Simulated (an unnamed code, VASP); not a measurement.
## PtSe2 in two plane-wave programs

Aim: how closely do two programs agree when they are given the same cell, functional and k mesh? The cell is taken from a series of runs on this material, whose earlier steps may have relaxed, scaled, displaced or heated it; both programs get it as it stands.

Calculated with the unnamed code; plane waves, with VASP 6.6.1 beside it; PBE.

## Step 1: Set-up

The cell holds 3 atoms: 1 Pt and 2 Se. Cell: a = 3.936 Å, b = 3.796 Å, c = 29.927 Å, α = 90.0°, β = 90.0°, γ = 121.2°. Vacuum lies along c.

As a file:

```xyz
3
Lattice="3.9356 0.0000 0.0000 -1.9678 3.2460 0.0000 0.0000 0.0000 29.9272" Properties=species:S:1:pos:R:3
Pt    0.0000    0.0000   10.0000
Se    0.0000    2.1922   11.2586
Se    1.9678    1.0538    8.7414
```

## Step 2: VASP: zone-centre phonons, PBE, pair 1

Second derivatives magnify differences that forces hide, and they need a tight electronic threshold.

Lines of VASP's logs that name or quote its potential files are left out.

The input, INCAR:

```
SYSTEM = PtSe2
PREC = Accurate
ENCUT = 500
EDIFF = 1E-08
NELM = 120
ISMEAR = 0
SIGMA = 0.01
LREAL = .FALSE.
ALGO = Normal
GGA = PE
NBANDS = 17
LASPH = .TRUE.
LORBIT = 11
LWAVE = .FALSE.
LCHARG = .FALSE.
ISIF = 2
LDIPOL = .TRUE.
IDIPOL = 3
DIPOL = 0.5 0.5 0.334
LVHAR = .TRUE.
IBRION = 8
GGA_COMPAT = .FALSE.
EFERMI = MIDGAP
NELMDL = -8
KPAR = 2
```

The input, POSCAR:

```
PtSe2
1.0
    3.9355632512      0.0000000000      0.0000000000
   -1.9677816256      3.2459978606      0.0000000000
    0.0000000000      0.0000000000     29.9272000000
Pt Se
1 2
Direct
    0.0000000000      0.0000000000      0.3341441899
    0.3376791971      0.6753583942      0.3761997475
    0.6623208029      0.3246416058      0.2920886323
```

The input, KPOINTS:

```
Automatic mesh
0
Gamma
9 9 1
0 0 0
```

Potentials, in the order of the species: Pt and Se (PBE family, release 64).

The run is started by

```bash
> mpirun -np 2 vasp_std
```

Numbers of over 12 decimals in the logs are rounded to 6 here.

The program printed:

```text
[banner, memory and clock lines left out]
running    2 mpi-ranks, on    1 nodes
 distrk:  each k-point on    1 cores,    2 groups
 distr:  one band on    1 cores,    1 groups

 POSCAR found type information on POSCAR PtSe
 POSCAR found :  2 types and       3 ions
 LDA part: xc-table for (Slater+PW92), standard interpolation
 POSCAR, INCAR and KPOINTS ok, starting setup
 FFT: planning ... GRIDC
 FFT: planning ... GRID_SOFT
 FFT: planning ... GRID
 WAVECAR not read
 entering main loop
       N       E                     dE             d eps       ncg     rms          rms(c)
DAV:   1     0.170756191734E+03    0.17076E+03   -0.64465E+03   850   0.862E+02
DAV:   2     0.524812684804E+01   -0.16551E+03   -0.15751E+03  1459   0.153E+02
DAV:   3    -0.147477147715E+02   -0.19996E+02   -0.19625E+02  1096   0.678E+01
DAV:   4    -0.150771487436E+02   -0.32943E+00   -0.32847E+00  1085   0.102E+01
DAV:   5    -0.150829338440E+02   -0.57851E-02   -0.57795E-02  1238   0.129E+00
DAV:   6    -0.150830844147E+02   -0.15057E-03   -0.15049E-03  1195   0.188E-01
DAV:   7    -0.150830914262E+02   -0.70115E-05   -0.70107E-05  1332   0.341E-02
DAV:   8    -0.150830915391E+02   -0.11288E-06   -0.11276E-06  1194   0.302E-03    0.112E+01
DAV:   9    -0.144796875861E+02    0.60340E+00   -0.53395E+00   994   0.208E+01    0.663E+00
DAV:  10    -0.142732206467E+02    0.20647E+00   -0.14815E+00   953   0.116E+01    0.300E+00
DAV:  11    -0.142341304579E+02    0.39090E-01   -0.10506E-01  1113   0.283E+00    0.735E-01
DAV:  12    -0.142290318277E+02    0.50986E-02   -0.25130E-02  1214   0.136E+00    0.199E-01
DAV:  13    -0.142292191181E+02   -0.18729E-03   -0.17416E-03  1141   0.274E-01    0.143E-01
DAV:  14    -0.142293801704E+02   -0.16105E-03   -0.22865E-04  1126   0.140E-01    0.726E-02
[...]
DAV:  23    -0.142294406237E+02   -0.12434E-05   -0.19313E-08   909   0.616E-04    0.235E-04
DAV:  24    -0.142294420397E+02   -0.14160E-05   -0.22731E-08   890   0.440E-04    0.278E-04
DAV:  25    -0.142294425304E+02   -0.49071E-06   -0.11535E-08   911   0.314E-04    0.699E-05
DAV:  26    -0.142294428120E+02   -0.28157E-06   -0.16105E-09   910   0.141E-04    0.486E-05
DAV:  27    -0.142294429007E+02   -0.88739E-07    0.45940E-10   922   0.728E-05    0.564E-05
DAV:  28    -0.142294430134E+02   -0.11266E-06   -0.59446E-10   786   0.906E-05    0.471E-05
DAV:  29    -0.142294430249E+02   -0.11566E-07    0.81352E-10   918   0.374E-05    0.236E-05
DAV:  30    -0.142294430331E+02   -0.81800E-08    0.84481E-10   739   0.265E-05
   1 F= -.14229443E+02 E0= -.14229443E+02  d E =0.000000E+00
 Linear response reoptimize wavefunctions to high precision
DAV:   1    -0.142294430354E+02   -0.23233E-08    0.87222E-10   886   0.111E-05
DAV:   2    -0.142294430354E+02    0.00000E+00    0.88647E-10   927   0.235E-06
 Linear response DOF=           6
 Linear response progress:
  Degree of freedom:   1/  6
       N       E                     dE             d eps       ncg     rms          rms(c)
RMM:   1    -0.254335001965E+00   -0.25434E+00   -0.25535E-01  1548   0.330E+00
RMM:   2    -0.247589875358E+00    0.67451E-02   -0.75993E-03  1312   0.517E-01    0.205E-01
RMM:   3    -0.247428174113E+00    0.16170E-03   -0.42636E-04  1281   0.124E-01    0.125E-01
RMM:   4    -0.247932570638E+00   -0.50440E-03   -0.67505E-04  1341   0.144E-01    0.214E-02
RMM:   5    -0.247911160725E+00    0.21410E-04   -0.38172E-05  1354   0.380E-02    0.983E-03
RMM:   6    -0.247911725380E+00   -0.56466E-06   -0.11203E-05  1404   0.179E-02    0.186E-03
RMM:   7    -0.247899812025E+00    0.11913E-04   -0.14175E-06  1434   0.666E-03    0.114E-03
RMM:   8    -0.247891841222E+00    0.79708E-05   -0.11955E-07  1423   0.196E-03    0.219E-04
RMM:   9    -0.247889670072E+00    0.21712E-05   -0.13853E-08  1520   0.681E-04    0.188E-04
RMM:  10    -0.247890274619E+00   -0.60455E-06   -0.76475E-09  1465   0.464E-04    0.392E-05
RMM:  11    -0.247890575913E+00   -0.30129E-06   -0.59542E-09  1502   0.106E-04    0.155E-05
RMM:  12    -0.247890726319E+00   -0.15041E-06   -0.10687E-08  1519   0.378E-05    0.206E-06
RMM:  13    -0.247890724128E+00    0.21903E-08    0.58616E-09  1569   0.122E-05    0.233E-06
 first order change of Fermi-energy   0.11942E-02
 force on displaced ion       1 direction 1 : -11.958   0.000   0.000
 Linear response progress:
  Degree of freedom:   2/  6
       N       E                     dE             d eps       ncg     rms          rms(c)
RMM:   1    -0.253974533112E+00   -0.25397E+00   -0.25595E-01  1564   0.331E+00
RMM:   2    -0.247345173783E+00    0.66294E-02   -0.76354E-03  1312   0.522E-01    0.206E-01
RMM:   3    -0.247197751910E+00    0.14742E-03   -0.45161E-04  1294   0.128E-01    0.125E-01
RMM:   4    -0.247749671558E+00   -0.55192E-03   -0.73210E-04  1386   0.150E-01    0.235E-02
RMM:   5    -0.247732761169E+00    0.16910E-04   -0.39304E-05  1482   0.375E-02    0.126E-02
RMM:   6    -0.247724159733E+00    0.86014E-05   -0.18229E-05  1484   0.219E-02    0.442E-03
RMM:   7    -0.247727125566E+00   -0.29658E-05   -0.97219E-07  1472   0.578E-03    0.110E-03
RMM:   8    -0.247713232857E+00    0.13893E-04   -0.90156E-08  1490   0.158E-03    0.573E-04
RMM:   9    -0.247706822685E+00    0.64102E-05   -0.37130E-08  1516   0.103E-03    0.103E-04
RMM:  10    -0.247706931812E+00   -0.10913E-06   -0.18292E-09  1541   0.243E-04    0.651E-05
[...]
RMM:   9    -0.274030361915E+00   -0.43544E-04   -0.32501E-06  1532   0.550E-03    0.960E-04
RMM:  10    -0.274063090613E+00   -0.32729E-04   -0.15383E-06  1510   0.327E-03    0.502E-04
RMM:  11    -0.274071994774E+00   -0.89042E-05   -0.19213E-07  1572   0.152E-03    0.368E-04
RMM:  12    -0.274073378882E+00   -0.13841E-05   -0.35738E-07  1619   0.167E-03    0.185E-04
RMM:  13    -0.274073458034E+00   -0.79151E-07    0.18443E-07  1561   0.690E-04    0.924E-05
RMM:  14    -0.274072846651E+00    0.61138E-06    0.38585E-07  1640   0.577E-04    0.667E-05
[...]
RMM:  18    -0.274068391735E+00    0.58382E-06    0.33710E-08  1592   0.565E-05    0.413E-06
RMM:  19    -0.274068296190E+00    0.95545E-07    0.24424E-08  1562   0.275E-05    0.170E-06
RMM:  20    -0.274068324479E+00   -0.28289E-07    0.90397E-09  1497   0.102E-05    0.966E-07
RMM:  21    -0.274068344720E+00   -0.20242E-07   -0.61290E-10  1435   0.957E-06    0.474E-07
RMM:  22    -0.274068376405E+00   -0.31685E-07    0.78057E-09  1426   0.698E-06    0.515E-07
RMM:  23    -0.274068423735E+00   -0.47329E-07    0.44174E-09  1417   0.672E-06    0.254E-07
RMM:  24    -0.274068440107E+00   -0.16372E-07    0.39975E-09  1303   0.616E-06    0.142E-07
RMM:  25    -0.274068449422E+00   -0.93150E-08    0.32874E-09  1317   0.607E-06    0.492E-08
 first order change of Fermi-energy   0.18602E+00
 force on displaced ion       1 direction 3 :   0.000  -0.571 -14.768
 Linear response progress:
  Degree of freedom:   4/  6
       N       E                     dE             d eps       ncg     rms          rms(c)
RMM:   1    -0.771622356468E-01   -0.77162E-01    0.63595E-02  3340   0.150E+00
RMM:   2    -0.764223697941E-01    0.73987E-03   -0.23439E-03  2208   0.246E-01    0.105E-01
RMM:   3    -0.763932932452E-01    0.29077E-04   -0.12675E-04  2258   0.527E-02    0.598E-02
RMM:   4    -0.764263103764E-01   -0.33017E-04   -0.52154E-05  2373   0.371E-02    0.605E-03
RMM:   5    -0.764146191477E-01    0.11691E-04   -0.27517E-06  2483   0.609E-03    0.208E-03
RMM:   6    -0.764085869293E-01    0.60322E-05    0.30621E-07  2513   0.228E-03    0.431E-04
RMM:   7    -0.764093418512E-01   -0.75492E-06    0.53033E-08  2521   0.621E-04    0.234E-04
RMM:   8    -0.764099937082E-01   -0.65186E-06   -0.58877E-08  2505   0.381E-04    0.694E-05
RMM:   9    -0.764099408404E-01    0.52868E-07    0.10593E-09  2525   0.101E-04    0.356E-05
RMM:  10    -0.764098975577E-01    0.43283E-07    0.99774E-09  2513   0.734E-05    0.109E-05
RMM:  11    -0.764099061393E-01   -0.85816E-08    0.70471E-09  2605   0.208E-05    0.519E-06
 first order change of Fermi-energy  -0.70591E-03
 force on displaced ion       2 direction 1 :  -6.738   0.001   0.001
 Linear response progress:
  Degree of freedom:   5/  6
       N       E                     dE             d eps       ncg     rms          rms(c)
RMM:   1    -0.763755982100E-01   -0.76376E-01    0.61751E-02  2035   0.150E+00
RMM:   2    -0.756726529329E-01    0.70295E-03   -0.22216E-03  1342   0.242E-01    0.105E-01
RMM:   3    -0.756444927322E-01    0.28160E-04   -0.93504E-05  1385   0.511E-02    0.602E-02
RMM:   4    -0.756738432282E-01   -0.29350E-04   -0.34561E-05  1483   0.363E-02    0.711E-03
RMM:   5    -0.756696650792E-01    0.41781E-05   -0.28476E-06  1539   0.789E-03    0.381E-03
RMM:   6    -0.756634010472E-01    0.62640E-05   -0.26462E-07  1519   0.370E-03    0.109E-03
RMM:   7    -0.756612020821E-01    0.21990E-05   -0.50528E-08  1546   0.128E-03    0.329E-04
RMM:   8    -0.756616455055E-01   -0.44342E-06    0.31980E-09  1541   0.562E-04    0.133E-04
RMM:   9    -0.756616557662E-01   -0.10261E-07   -0.29244E-08  1545   0.227E-04    0.510E-05
RMM:  10    -0.756615359580E-01    0.11981E-06    0.20542E-09  1541   0.850E-05    0.255E-05
RMM:  11    -0.756615344661E-01    0.14919E-08   -0.11404E-08  1542   0.604E-05    0.658E-06
 first order change of Fermi-energy   0.25351E+00
 force on displaced ion       2 direction 2 :  -0.000  -7.616  -0.238
 Linear response progress:
  Degree of freedom:   6/  6
       N       E                     dE             d eps       ncg     rms          rms(c)
RMM:   1    -0.116405700419E+00   -0.11641E+00    0.24166E-02  2248   0.150E+00
RMM:   2    -0.108373453808E+00    0.80322E-02   -0.42483E-03  1485   0.380E-01    0.225E-01
RMM:   3    -0.106471065847E+00    0.19024E-02   -0.12398E-02  1547   0.399E-01    0.201E-01
RMM:   4    -0.104717859136E+00    0.17532E-02   -0.13883E-03  1481   0.155E-01    0.776E-02
RMM:   5    -0.104679526782E+00    0.38332E-04   -0.32653E-04  1517   0.737E-02    0.162E-02
RMM:   6    -0.104816439470E+00   -0.13691E-03   -0.81272E-06  1533   0.146E-02    0.813E-03
RMM:   7    -0.104898986208E+00   -0.82547E-04   -0.29886E-06  1537   0.740E-03    0.336E-03
RMM:   8    -0.104943851204E+00   -0.44865E-04   -0.97412E-07  1503   0.383E-03    0.184E-03
RMM:   9    -0.104977588062E+00   -0.33737E-04   -0.89766E-07  1539   0.325E-03    0.997E-04
RMM:  10    -0.105021842326E+00   -0.44254E-04   -0.14420E-06  1519   0.320E-03    0.593E-04
RMM:  11    -0.105041245508E+00   -0.19403E-04   -0.10570E-06  1558   0.212E-03    0.270E-04
RMM:  12    -0.105045163168E+00   -0.39177E-05   -0.17461E-07  1599   0.856E-04    0.165E-04
RMM:  13    -0.105046905777E+00   -0.17426E-05   -0.45162E-07  1610   0.792E-04    0.725E-05
RMM:  14    -0.105046074682E+00    0.83110E-06    0.44812E-07  1639   0.432E-04    0.435E-05
RMM:  15    -0.105045190324E+00    0.88436E-06   -0.72952E-08  1639   0.257E-04    0.291E-05
RMM:  16    -0.105043933448E+00    0.12569E-05   -0.28648E-07  1619   0.134E-04    0.132E-05
RMM:  17    -0.105043250595E+00    0.68285E-06   -0.10726E-08  1594   0.701E-05    0.702E-06
RMM:  18    -0.105042980848E+00    0.26975E-06    0.37740E-08  1578   0.378E-05    0.291E-06
RMM:  19    -0.105042945961E+00    0.34887E-07    0.44527E-09  1533   0.193E-05    0.150E-06
RMM:  20    -0.105042973009E+00   -0.27049E-07    0.91508E-09  1464   0.107E-05    0.904E-07
RMM:  21    -0.105043021438E+00   -0.48428E-07    0.72274E-09  1455   0.984E-06    0.656E-07
RMM:  22    -0.105043062551E+00   -0.41113E-07    0.36473E-09  1447   0.857E-06    0.334E-07
RMM:  23    -0.105043110250E+00   -0.47699E-07   -0.44873E-09  1474   0.861E-06    0.235E-07
RMM:  24    -0.105043120982E+00   -0.10733E-07   -0.21652E-09  1386   0.804E-06    0.923E-08
 first order change of Fermi-energy  -0.53348E+00
 force on displaced ion       2 direction 3 :   0.000  -0.247  -9.239
 Linear response finished
```

OUTCAR, selected parts (step 2):

```text
ion  position               nearest neighbor table
   1  0.000  0.000  0.334-   2 2.53   3 2.53   2 2.56   3 2.56   3 2.56   2 2.56
   2  0.338  0.675  0.376-   1 2.53   1 2.56   1 2.56
   3  0.662  0.325  0.292-   1 2.53   1 2.56   1 2.56

  LATTYP: Found a base centered orthorhombic cell.
 ALAT       =     3.9355632512
 B/A-ratio  =     1.6495721976
 C/A-ratio  =     7.6042990774

 Subroutine GETGRP returns: Found  4 space group operations
 (whereof  2 operations were pure point group operations)

The static configuration has the point symmetry C_1h.
 The point group associated with its full space group is C_2h.

 Found     25 irreducible k-points:

   k-points           NKPTS =     25   k-points in BZ     NKDIM =     25   number of bands    NBANDS=     17

   dimension x,y,z NGX =    30 NGY =   28 NGZ =  224
   dimension x,y,z NGXF=    60 NGYF=   56 NGZF=  448

   ENCUT  =  500.0 eV  36.75 Ry    6.06 a.u.   7.18  6.92 54.56*2*pi/ulx,y,z

   NELECT =      22.0000    total number of electrons

 k-points in reciprocal lattice and weights: Automatic mesh
   0.00000000  0.00000000  0.00000000       0.012
   0.11111111  0.00000000  0.00000000       0.049
   0.22222222 -0.00000000  0.00000000       0.049
   0.33333333  0.00000000  0.00000000       0.049
   0.44444444 -0.00000000  0.00000000       0.049
   0.00000000  0.11111111  0.00000000       0.025
   0.11111111  0.11111111  0.00000000       0.049
   0.22222222  0.11111111  0.00000000       0.049
   0.33333333  0.11111111  0.00000000       0.049
[...]
0.00000000  0.44444444  0.00000000       0.025
   0.11111111  0.44444444  0.00000000       0.025

 dipolmoment           0.000000      0.000000      0.000000 electrons x Angstroem

 average (electrostatic) potential at core
       1 -78.0073       2 -62.0528       3 -62.0528

  Total       -2.7591885     -0.6920386     -0.0189191      0.0000000     -0.0005831      0.0000000
  in kB      -11.5630059     -2.9001448     -0.0792848      0.0000000     -0.0024437      0.0000000
  external PRESSURE =      -4.8474785 kB  Pullay stress =       0.0000000 kB

  energy-cutoff  :      500.00
  volume of cell :      382.31
      direct lattice vectors                 reciprocal lattice vectors
     3.935563251  0.000000000  0.000000000     0.254093235  0.154035838  0.000000000
    -1.967781626  3.245997861  0.000000000     0.000000000  0.308071676  0.000000000
     0.000000000  0.000000000 29.927200000     0.000000000  0.000000000  0.033414419

 POSITION                                       TOTAL-FORCE (eV/Angst)
 -----------------------------------------------------------------------------------
      0.00000      0.00000     10.00000        -0.000000      0.000000      0.000000
      0.00000      2.19221     11.25861         0.000000     -0.000072     -0.002059
      1.96778      1.05379      8.74139         0.000000      0.000072      0.002059
 -----------------------------------------------------------------------------------
    total drift:                               -0.000001     -0.000001     -0.000011

 Eigenvectors and eigenvalues of the dynamical matrix
 ----------------------------------------------------

   1 f  =    6.593982 THz    41.431208 2PiTHz  219.951550 cm-1    27.270504 meV
             X         Y         Z           dx          dy          dz
      0.000000  0.000000 10.000000     0.000000   -0.196515   -0.627291
      0.000000  2.192212 11.258605    -0.000000    0.154523    0.509967
      1.967782  1.053786  8.741395    -0.000000    0.154523    0.509967

   2 f  =    6.111929 THz    38.402384 2PiTHz  203.872015 cm-1    25.276897 meV
             X         Y         Z           dx          dy          dz
      0.000000  0.000000 10.000000    -0.000000   -0.639076    0.193486
      0.000000  2.192212 11.258605     0.000000    0.502598   -0.156424
      1.967782  1.053786  8.741395     0.000000    0.502598   -0.156424

   3 f  =    5.787969 THz    36.366880 2PiTHz  193.065853 cm-1    23.937104 meV
             X         Y         Z           dx          dy          dz
      0.000000  0.000000 10.000000     0.668722   -0.000000    0.000000
      0.000000  2.192212 11.258605    -0.525742    0.000000    0.000000
      1.967782  1.053786  8.741395    -0.525742    0.000000   -0.000000

   4 f  =    5.726675 THz    35.981761 2PiTHz  191.021323 cm-1    23.683615 meV
             X         Y         Z           dx          dy          dz
      0.000000  0.000000 10.000000     0.000000    0.000000   -0.000000
      0.000000  2.192212 11.258605    -0.000000   -0.055697   -0.704910
      1.967782  1.053786  8.741395    -0.000000    0.055697    0.704910

   5 f  =    5.114457 THz    32.135081 2PiTHz  170.599922 cm-1    21.151685 meV
             X         Y         Z           dx          dy          dz
      0.000000  0.000000 10.000000    -0.000000    0.000000   -0.000000
      0.000000  2.192212 11.258605     0.000000    0.704910   -0.055697
      1.967782  1.053786  8.741395    -0.000000   -0.704910    0.055697

   6 f  =    4.815987 THz    30.259737 2PiTHz  160.644027 cm-1    19.917312 meV
             X         Y         Z           dx          dy          dz
      0.000000  0.000000 10.000000    -0.000000   -0.000000   -0.000000
      0.000000  2.192212 11.258605    -0.707107    0.000000    0.000000
      1.967782  1.053786  8.741395     0.707107   -0.000000   -0.000000

   7 f/i=    0.001023 THz     0.006428 2PiTHz    0.034126 cm-1     0.004231 meV
             X         Y         Z           dx          dy          dz
      0.000000  0.000000 10.000000     0.743512   -0.000000    0.000000
      0.000000  2.192212 11.258605     0.472858   -0.000000    0.000000
      1.967782  1.053786  8.741395     0.472858   -0.000000    0.000000

   8 f/i=    0.002037 THz     0.012796 2PiTHz    0.067932 cm-1     0.008423 meV
             X         Y         Z           dx          dy          dz
      0.000000  0.000000 10.000000    -0.000000   -0.743615    0.000198
      0.000000  2.192212 11.258605    -0.000000   -0.472777    0.000101
      1.967782  1.053786  8.741395    -0.000000   -0.472777    0.000101

   9 f/i=    0.108839 THz     0.683854 2PiTHz    3.630468 cm-1     0.450120 meV
             X         Y         Z           dx          dy          dz
      0.000000  0.000000 10.000000     0.000000    0.000699    0.754367
      0.000000  2.192212 11.258605     0.000000   -0.000293    0.464182
      1.967782  1.053786  8.741395     0.000000   -0.000293    0.464182

 ELASTIC MODULI CONTR FROM IONIC RELAXATION (kBar)
 Direction    XX          YY          ZZ          XY          YZ          ZX
 --------------------------------------------------------------------------------
 XX        -106.8682    -74.5466   -115.9909     -0.0000     41.0030      0.0000
 YY         -74.5466   -141.9014   -125.2687      0.0000    -66.3522     -0.0000
 ZZ        -115.9909   -125.2687   -147.7794      0.0000     -2.3487     -0.0000
 XY          -0.0000      0.0000      0.0000    -19.7363      0.0000     42.3367
 YZ          41.0030    -66.3522     -2.3487      0.0000   -116.0234     -0.0000
 ZX           0.0000     -0.0000     -0.0000     42.3367     -0.0000    -90.8175
 --------------------------------------------------------------------------------

 vacuum level on the upper side and lower side of the slab         1.771         1.771
```

The gap is read on the k-mesh alone, so it is an upper bound where the band edges lie off the mesh. Energies printed during the response cycles are not total energies of the cell.

## Rerun: the dipole correction in a response run

The input of VASP's phonon run in step 2 combines linear response (IBRION = 8) with the dipole correction (LDIPOL). VASP doesn't warn of that, but in this version the combination can spoil the modes that move atoms along the normal.

The rerun leaves the dipole correction out. Changes to INCAR:

```diff
-LDIPOL = .TRUE.
-IDIPOL = 3
-DIPOL = 0.5 0.5 0.334
-LVHAR = .TRUE.
-KPAR = 2
+KPAR = 4
```

KPAR shares the k points among the ranks. The runs side by side:

| run | LDIPOL |
| --- | --- |
| first run | on |
| rerun | off |
| finite displacements | on |

The modes in cm⁻¹, with imaginary ones negative and each column sorted, so that a row need not be the same vibration throughout:

| no. | first run | rerun | finite displacements |
| --- | --- | --- | --- |
| 1 | -3.6 | -0.1 | 0.0 |
| 2 | -0.1 | 0.0 | 0.0 |
| 3 | 0.0 | 0.0 | 0.0 |
| 4 | 160.6 | 160.6 | 160.6 |
| 5 | 170.6 | 170.6 | 170.6 |
| 6 | 191.0 | 190.8 | 190.7 |
| 7 | 193.1 | 193.1 | 193.2 |
| 8 | 203.9 | 203.8 | 203.8 |
| 9 | 220.0 | 219.3 | 219.3 |

Finite displacements (IBRION = 6) are an independent check, and do work with the dipole correction. Row by row, the rerun and that check differ by at most 0.2 cm⁻¹. The first run was on 2 MPI ranks of Intel Xeon 6975P-C (Granite Rapids), shared host. The new runs used another build of VASP 6.6.1, on 4 MPI ranks of AMD EPYC (Zen 4) in a virtual machine, shared host.

Row by row, the first run and the rerun differ by at most 3.6 cm⁻¹. The other numbers above are still those of the first settings.

(Continued in part 2 of 2.)

[Lines on the potential files, build, host, timing and source positions are cut from VASP's logs without a mark.]

[Logs are printed without paths, hosts, clocks, repeated set-up lines and the standing remarks that a program may print on its own settings, such as how far it seeks lower states.]

[Hosts, paths, dates, database ids (printed as entryN), source tags and the programs' standing remarks are cut or masked in the printed files.]

[VASP runs that did not converge can be left out without a line of their own.]
